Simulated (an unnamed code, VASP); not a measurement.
## TiO2 in two plane-wave programs

Aim: how closely do two programs agree when they are given the same cell, functional and k mesh? The cell is taken from a series of runs on this material, whose earlier steps may have relaxed, scaled, displaced or heated it; both programs get it as it stands.

Method: plane waves, with VASP 6.6.1 beside it; LDA, in the unnamed code.

## 1. The structure

It takes space group P3_121 (No. 152, trigonal). Conventional cell: a = 5.132 Å, b = 5.132 Å, c = 6.133 Å, α = 90.00°, β = 90.00°, γ = 120.00°. Nearest to Ti lie 4 O at 1.79 to 1.80 Å. Nearest to O lie 2 Ti at 1.79 to 1.80 Å. Farther neighbours and most contacts between anions are not listed.

## 2. VASP: G0W0 gap, LDA

Quasiparticle shifts depend on high empty states and on the cores, so they are the hardest test of two PAW sets.

Lines of VASP's logs that name or quote its potential files are left out.

The run reads the wave functions of an earlier VASP run, which isn't shown here.

The input, INCAR:

```
SYSTEM = TiO2
PREC = Accurate
ENCUT = 440
ISMEAR = 0
SIGMA = 0.01
LREAL = .FALSE.
GGA = CA
NBANDS = 608
LASPH = .TRUE.
ALGO = EVGW0
NELMGW = 1
ENCUTGW = 140
NOMEGA = 64
PRECFOCK = Fast
NBANDSGW = 48
LWAVE = .FALSE.
LCHARG = .FALSE.
```

The input, POSCAR:

```
TiO2
1.0
    5.1322700000      0.0000000000      0.0000000000
   -2.5661350000      4.4446761991      0.0000000000
    0.0000000000      0.0000000000      6.1330000000
Ti O
3 6
Direct
    0.4516821313      0.0000000000      0.3333333333
    0.0000000000      0.4516821313      0.6666666667
    0.5483178687      0.5483178687      0.0000000000
    0.4050542126      0.3014738483      0.2327810549
    0.6985261517      0.1035803643      0.5661143882
    0.8964196357      0.5949457874      0.8994477215
    0.3014738483      0.4050542126      0.7672189451
    0.1035803643      0.6985261517      0.4338856118
    0.5949457874      0.8964196357      0.1005522785
```

The input, KPOINTS:

```
Automatic mesh
0
Gamma
6 6 2
0 0 0
```

PAW data sets: Ti_sv_GW and O_GW (LDA family, release 64).

On the command line:

```bash
> mpirun -np 16 vasp_std
```

Numbers of over 12 decimals in the logs are rounded to 6 here.

The log of the run:

```text
[banner, memory and clock lines left out]
running   16 mpi-ranks, on    1 nodes
 distrk:  each k-point on   16 cores,    1 groups
 distr:  one band on    1 cores,   16 groups

 POSCAR found type information on POSCAR TiO
 POSCAR found :  2 types and       9 ions
|                                                                             |
|           W    W    AA    RRRRR   N    N  II  N    N   GGGG   !!!           |
|           W    W   A  A   R    R  NN   N  II  NN   N  G    G  !!!           |
|           W    W  A    A  R    R  N N  N  II  N N  N  G       !!!           |
|           W WW W  AAAAAA  RRRRR   N  N N  II  N  N N  G  GGG   !            |
|           WW  WW  A    A  R   R   N   NN  II  N   NN  G    G                |
|           W    W  A    A  R    R  N    N  II  N    N   GGGG   !!!           |
|                                                                             |
|     For optimal performance we recommend to set                             |
|       NCORE = 2 up to number-of-cores-per-socket                            |
|     NCORE specifies how many cores store one orbital (NPAR=cpu/NCORE).      |
|     This setting can greatly improve the performance of VASP for DFT.       |
|     The default, NCORE=1 might be grossly inefficient on modern             |
|     multi-core architectures or massively parallel machines. Do your [...]  |
|     Unfortunately you need to use the default for GW and RPA                |
|     calculations (for HF NCORE is supported but not extensively tested      |
|     yet).                                                                   |
|                                                                             |

|                                                                             |
|           W    W    AA    RRRRR   N    N  II  N    N   GGGG   !!!           |
|           W    W   A  A   R    R  NN   N  II  NN   N  G    G  !!!           |
|           W    W  A    A  R    R  N N  N  II  N N  N  G       !!!           |
|           W WW W  AAAAAA  RRRRR   N  N N  II  N  N N  G  GGG   !            |
|           WW  WW  A    A  R   R   N   NN  II  N   NN  G    G                |
|           W    W  A    A  R    R  N    N  II  N    N   GGGG   !!!           |
|                                                                             |
|     The default for ENCUTGWSOFT is different in this version of VASP.       |
|     please manually set ENCUTGWSOFT =140 in the INCAR file.                 |
|                                                                             |

 LDA part: xc-table for (Slater(with rela. corr.)+CA(PZ))
 , standard interpolation
 found WAVECAR, reading the header
 POSCAR, INCAR and KPOINTS ok, starting setup
 FFT: planning ... GRIDC
 FFT: planning ... GRID_SOFT
 FFT: planning ... GRID
 reading WAVECAR
 the WAVECAR file was read successfully
 initial charge from wavefunction

 The Fermi energy was updated, please check that it is located mid-gap
 values below the HOMO (VB) or above the LUMO (CB) will cause erroneous energies
 E-fermi :   1.5039

 calculate exact exchange contribution
 the WAVEDER file was read successfully
energies w=
    0.000    0.000    1.346    0.000    2.688    0.000    4.026    0.000
    5.355    0.000    6.674    0.000    7.981    0.000    9.275    0.000
   10.553    0.000   11.816    0.000   13.062    0.000   14.292    0.000
   15.505    0.000   16.703    0.000   17.887    0.000   19.056    0.000
   20.213    0.000   21.358    0.000   22.494    0.000   23.621    0.000
   24.743    0.000   25.860    0.000   26.976    0.000   28.091    0.000
   29.209    0.000   30.332    0.000   31.462    0.000   32.602    0.000
   33.756    0.000   34.925    0.000   36.114    0.000   37.325    0.000
   38.563    0.000   39.832    0.000   41.137    0.000   42.482    0.000
   43.873    0.000   45.317    0.000   46.819    0.000   48.389    0.000
   50.034    0.000   51.766    0.000   53.595    0.000   55.535    0.000
   57.601    0.000   59.811    0.000   62.186    0.000   64.753    0.000
   67.539    0.000   70.581    0.000   73.924    0.000   77.619    0.000
   81.733    0.000   86.349    0.000   91.570    0.000   97.532    0.000
  104.410    0.000  112.439    0.000  121.939    0.000  133.356    0.000
  147.335    0.000  164.840    0.000  187.384    0.000  217.474    0.000
 responsefunction array rank=     544
 LDA part: xc-table for (Slater(with rela. corr.)+CA(PZ))
 , standard interpolation

 allocating   4 responsefunctions rank=   544
 shmem allocating  64 responsefunctions rank=   544
 response function shared by NCSHMEM nodes    1
 Doing            4  frequencies on each core in blocks of           64
NQ=   1    0.0000    0.0000    0.0000,
|.........|.........|.........|.........|.........|.........|.........|.........
 performed       3782000 updates of chi_q(r,r)
 total number of BLAS operations       8403.86 Gflops
NQ=   2    0.1667    0.0000    0.0000,
|.........|.........|.........|.........|.........|.........|.........|.........
 performed      10249000 updates of chi_q(r,r)
 total number of BLAS operations      22555.87 Gflops
NQ=   3    0.3333    0.0000    0.0000,
|.........|.........|.........|.........|.........|.........|.........|.........
 performed      16716000 updates of chi_q(r,r)
 total number of BLAS operations      36013.09 Gflops
NQ=   4    0.5000    0.0000    0.0000,
|.........|.........|.........|.........|.........|.........|.........|.........
 performed      21549000 updates of chi_q(r,r)
 total number of BLAS operations      46955.98 Gflops
NQ=   5    0.1667    0.1667    0.0000,
|.........|.........|.........|.........|.........|.........|.........|.........
 performed      27199000 updates of chi_q(r,r)
 total number of BLAS operations      59131.48 Gflops
NQ=   6    0.3333    0.1667    0.0000,
|.........|.........|.........|.........|.........|.........|.........|.........
 performed      34366000 updates of chi_q(r,r)
 total number of BLAS operations      75238.83 Gflops
NQ=   7    0.3333    0.3333    0.0000,
|.........|.........|.........|.........|.........|.........|.........|.........
 performed      38498000 updates of chi_q(r,r)
 total number of BLAS operations      84144.14 Gflops
NQ=   8    0.0000    0.0000    0.5000,
|.........|.........|.........|.........|.........|.........|.........|.........
 performed      42280000 updates of chi_q(r,r)
 total number of BLAS operations      91830.46 Gflops
NQ=   9    0.1667    0.0000    0.5000,
|.........|.........|.........|.........|.........|.........|.........|.........
 performed      48747000 updates of chi_q(r,r)
 total number of BLAS operations     105606.18 Gflops
NQ=  10    0.3333    0.0000    0.5000,
|.........|.........|.........|.........|.........|.........|.........|.........
 performed      55214000 updates of chi_q(r,r)
 total number of BLAS operations     120030.08 Gflops
NQ=  11    0.5000    0.0000    0.5000,
|.........|.........|.........|.........|.........|.........|.........|.........
 performed      60047000 updates of chi_q(r,r)
 total number of BLAS operations     130972.97 Gflops
NQ=  12    0.1667    0.1667    0.5000,
|.........|.........|.........|.........|.........|.........|.........|.........
 performed      65697000 updates of chi_q(r,r)
 total number of BLAS operations     143766.06 Gflops
NQ=  13    0.3333    0.1667    0.5000,
|.........|.........|.........|.........|.........|.........|.........|.........
 performed      72864000 updates of chi_q(r,r)
 total number of BLAS operations     159995.21 Gflops
NQ=  14    0.3333    0.3333    0.5000,
|.........|.........|.........|.........|.........|.........|.........|.........
 performed      76996000 updates of chi_q(r,r)
 total number of BLAS operations     169422.71 Gflops
 resolving degeneracies of screened two electron integrals

 calculate QP shifts <psi_nk| G(iteration)W_0 |psi_nk>: iteration 1
 entering main loop
```

From OUTCAR (step 2):

```text
ion  position               nearest neighbor table
   1  0.452  0.000  0.333-   4 1.79   8 1.79   9 1.80   5 1.80
   2  0.000  0.452  0.667-   7 1.79   5 1.79   6 1.80   8 1.80
   3  0.548  0.548  0.000-   6 1.79   9 1.79   7 1.80   4 1.80
   4  0.405  0.301  0.233-   1 1.79   3 1.80
   5  0.699  0.104  0.566-   2 1.79   1 1.80
   6  0.896  0.595  0.899-   3 1.79   2 1.80
   7  0.301  0.405  0.767-   2 1.79   3 1.80
   8  0.104  0.699  0.434-   1 1.79   2 1.80
   9  0.595  0.896  0.101-   3 1.79   1 1.80

  LATTYP: Found a hexagonal cell.
 ALAT       =     5.1322700000
 C/A-ratio  =     1.1949877929

 Subroutine GETGRP returns: Found  6 space group operations
 (whereof  2 operations were pure point group operations)

The static configuration has the point symmetry C_2 .
 The point group associated with its full space group is D_3 .

 Found     14 irreducible k-points:

   k-points           NKPTS =     14   k-points in BZ     NKDIM =     72   number of bands    NBANDS=    608

   dimension x,y,z NGX =    36 NGY =   36 NGZ =   42
   dimension x,y,z NGXF=    72 NGYF=   72 NGZF=   84

   ENCUT  =  440.0 eV  32.34 Ry    5.69 a.u.   8.78  8.78 10.49*2*pi/ulx,y,z

   NELECT =      72.0000    total number of electrons

  energy-cutoff  :      440.00
  volume of cell :      139.90
      direct lattice vectors                 reciprocal lattice vectors
     5.132270000  0.000000000  0.000000000     0.194845556  0.112494134  0.000000000
    -2.566135000  4.444676199  0.000000000     0.000000000  0.224988268  0.000000000
     0.000000000  0.000000000  6.133000000     0.000000000  0.000000000  0.163052340

 k-points in reciprocal lattice and weights: Automatic mesh
   0.00000000  0.00000000  0.00000000       0.014
   0.16666667  0.00000000  0.00000000       0.083
   0.33333333  0.00000000  0.00000000       0.083
   0.50000000  0.00000000  0.00000000       0.042
   0.16666667  0.16666667  0.00000000       0.083
   0.33333333  0.16666667  0.00000000       0.167
   0.33333333  0.33333333  0.00000000       0.028
   0.00000000  0.00000000  0.50000000       0.014
   0.16666667  0.00000000  0.50000000       0.083
[...]
0.33333333  0.16666667  0.50000000       0.167
   0.33333333  0.33333333  0.50000000       0.028

 E-fermi :   1.5039

 QP shifts <psi_nk| G(iteration)W_0 |psi_nk>: iteration 1
 for sc-GW calculations column KS-energies equals QP-energies in previous step
 and V_xc(KS)=  KS-energies - (<T + V_ion + V_H > + <T+V_H+V_ion>^1  + <V_x>^1)
 k-point   1 :       0.0000    0.0000    0.0000
  band No.  KS-energies  QP-energies   sigma(KS)   V_xc(KS)     V^pw_x(r,r')   Z            occupation Imag(sigma)
    ...
     33      -1.2215      -1.7797     -19.5681     -18.7826     -23.7603       0.7107       2.0000       0.2972
     34      -0.7482      -1.2857     -19.5852     -18.8298     -23.7607       0.7115       2.0000       0.2817
     35      -0.6111      -1.1073     -19.9860     -19.2885     -24.0968       0.7115       2.0000       0.2729
     36      -0.6111      -1.1073     -19.9860     -19.2885     -24.0968       0.7115       2.0000       0.2729
     37       3.6010       5.4612     -17.3871     -19.9450     -11.4319       0.7273       0.0000      -0.3048
     38       3.9644       5.7727     -17.4050     -19.9283     -11.5929       0.7167       0.0000      -0.3141
     39       3.9644       5.7727     -17.4050     -19.9283     -11.5929       0.7167       0.0000      -0.3141
     40       4.2250       6.0059     -17.4852     -19.9791     -11.7345       0.7141       0.0000      -0.3261
    ...

 k-point   2 :       0.1667    0.0000    0.0000
  band No.  KS-energies  QP-energies   sigma(KS)   V_xc(KS)     V^pw_x(r,r')   Z            occupation Imag(sigma)
    ...
     33      -1.0014      -1.5658     -19.3986     -18.6049     -23.5480       0.7112       2.0000       0.2920
     34      -0.7803      -1.3046     -19.7266     -18.9885     -23.8831       0.7103       2.0000       0.2816
     35      -0.7250      -1.2054     -19.9195     -19.2418     -23.9609       0.7089       2.0000       0.2764
     36      -0.5749      -1.0751     -19.9608     -19.2594     -24.0655       0.7131       2.0000       0.2720
     37       3.6401       5.4795     -17.2520     -19.7909     -11.3286       0.7245       0.0000      -0.3043
     38       3.8467       5.6668     -17.3360     -19.8562     -11.5565       0.7222       0.0000      -0.3081
     39       3.9479       5.7600     -17.4552     -19.9801     -11.6590       0.7177       0.0000      -0.3141
     40       4.1850       5.9715     -17.4482     -19.9395     -11.7289       0.7171       0.0000      -0.3205
    ...

 k-point   3 :       0.3333    0.0000    0.0000
  band No.  KS-energies  QP-energies   sigma(KS)   V_xc(KS)     V^pw_x(r,r')   Z            occupation Imag(sigma)
    ...
     33      -1.0112      -1.5079     -19.7525     -19.0524     -23.8014       0.7095       2.0000       0.2884
     34      -0.9283      -1.4680     -19.6573     -18.8979     -23.8012       0.7108       2.0000       0.2864
     35      -0.7150      -1.2318     -19.8643     -19.1366     -24.0098       0.7102       2.0000       0.2789
     36      -0.4045      -0.9189     -20.0524     -19.3322     -24.2004       0.7144       2.0000       0.2683
     37       3.6250       5.4657     -17.1094     -19.6317     -11.2773       0.7298       0.0000      -0.2977
     38       3.6966       5.5254     -17.3527     -19.8894     -11.4861       0.7210       0.0000      -0.3107
     39       3.9482       5.7673     -17.4259     -19.9589     -11.6151       0.7182       0.0000      -0.3116
     40       4.3100       6.0980     -17.4783     -19.9784     -11.6925       0.7152       0.0000      -0.3280
    ...

 k-point   4 :       0.5000    0.0000    0.0000
  band No.  KS-energies  QP-energies   sigma(KS)   V_xc(KS)     V^pw_x(r,r')   Z            occupation Imag(sigma)
    ...
     33      -1.0728      -1.6807     -19.2500     -18.3970     -23.4813       0.7127       2.0000       0.2958
     34      -0.9990      -1.5293     -19.6667     -18.9200     -23.7631       0.7102       2.0000       0.2879
     35      -0.6512      -1.1735     -19.9296     -19.1942     -24.1166       0.7102       2.0000       0.2773
     36      -0.3011      -0.8190     -20.1755     -19.4530     -24.3572       0.7169       2.0000       0.2661
     37       3.6012       5.4276     -17.2460     -19.7745     -11.3873       0.7223       0.0000      -0.3068
     38       3.6295       5.4791     -17.1420     -19.6780     -11.2822       0.7293       0.0000      -0.2983
     39       3.9467       5.7807     -17.3929     -19.9300     -11.5657       0.7229       0.0000      -0.3105
     40       4.5054       6.3054     -17.7725     -20.3104     -11.8798       0.7093       0.0000      -0.3482
    ...

[... 4 further parts left out ...]
```

This run has no spin polarisation, so a moment on Ti, if there is one, isn't seen.

## Correction: the frequency grid was too coarse

The frequency grid of VASP's run of step 2 drew no warning, which doesn't mean that it is fine enough. With NOMEGA = 64 and the range left to VASP, the grid reaches 217 eV, and near 10 eV its points lie 1.28 eV apart. Unless CSHIFT is set, fewer frequencies also mean a wider broadening of the response, and a wide broadening shifts the quasiparticle levels.

The cure is more frequencies, with the end of the grid's dense part (OMEGAMAX) set by hand. CSHIFT is fixed as well, or the broadening would change with every grid. After a fresh ground state and empty bands, the GW step runs with these changes:

```diff
-NOMEGA = 64
+NOMEGA = 384
+MAXMEM = 1400
+OMEGAMAX = 30
+CSHIFT = 0.2
```

MAXMEM only caps each rank's memory. Started by `mpirun -np 32 vasp_std`, it gives these band edges in OUTCAR:

```text
 k-point   4 :       0.5000    0.0000    0.0000
  band No.  KS-energies  QP-energies   sigma(KS)   V_xc(KS)     V^pw_x(r,r')   Z            occupation Imag(sigma)
    ...
     36      -0.3011      -0.7875     -20.1331     -19.4532     -24.3573       0.7154       2.0000       0.0419
    ...
 k-point   8 :       0.0000    0.0000    0.5000
  band No.  KS-energies  QP-energies   sigma(KS)   V_xc(KS)     V^pw_x(r,r')   Z            occupation Imag(sigma)
    ...
     37       3.3089       5.1033     -17.1743     -19.6399     -11.1538       0.7278       0.0000      -0.0809
```

The series that tests it:

| run | NOMEGA | OMEGAMAX (eV) | CSHIFT (eV) | spacing near 10 eV (eV) | gap (eV) |
| --- | --- | --- | --- | --- | --- |
| first run | 64 | default | default | 1.28 | 5.962 |
| the same again | 64 | default | default | 1.28 | 5.962 |
| test | 192 | 30 | 0.4 | 0.30 | 5.902 |
| test | 192 | 30 | 0.2 | 0.30 | 5.887 |
| rerun | 384 | 30 | 0.2 | 0.15 | 5.891 |

Doubling the grid from 192 to 384 points moves the gap by 3 meV. Halving the broadening from 0.4 to 0.2 eV moves it by 14 meV. That leaves about 0.02 eV of doubt from the frequency integration. Differences are taken before rounding. The first run was on 16 MPI ranks of Intel Xeon Platinum 8375C at 2.90GHz (Ice Lake), shared host. The new runs used another build of VASP 6.6.1, on 32 MPI ranks of AMD EPYC (Zen 3) in a virtual machine, shared host.

The quasiparticle gap on this mesh is 5.89 eV, not 5.96 eV: the first grid put it 0.07 eV (1 %) too high. The smallest direct gap goes from 6.11 to 6.04 eV. Anything else that rests on VASP's first quasiparticle levels still carries the first grid's error. Convergence in the bands, the response cutoff and the k mesh is a separate matter, which this test doesn't settle.

(Part 1 of 2 ends here.)

[Lines on the potential files, build, host, timing and source positions are cut from VASP's logs without a mark.]

[Logs are printed without paths, hosts, clocks, repeated set-up lines and the standing remarks that a program may print on its own settings, such as how far it seeks lower states.]

[Hosts, paths, dates, database ids (printed as entryN), source tags and the programs' standing remarks are cut or masked in the printed files.]

[VASP runs that did not converge can be left out without a line of their own.]
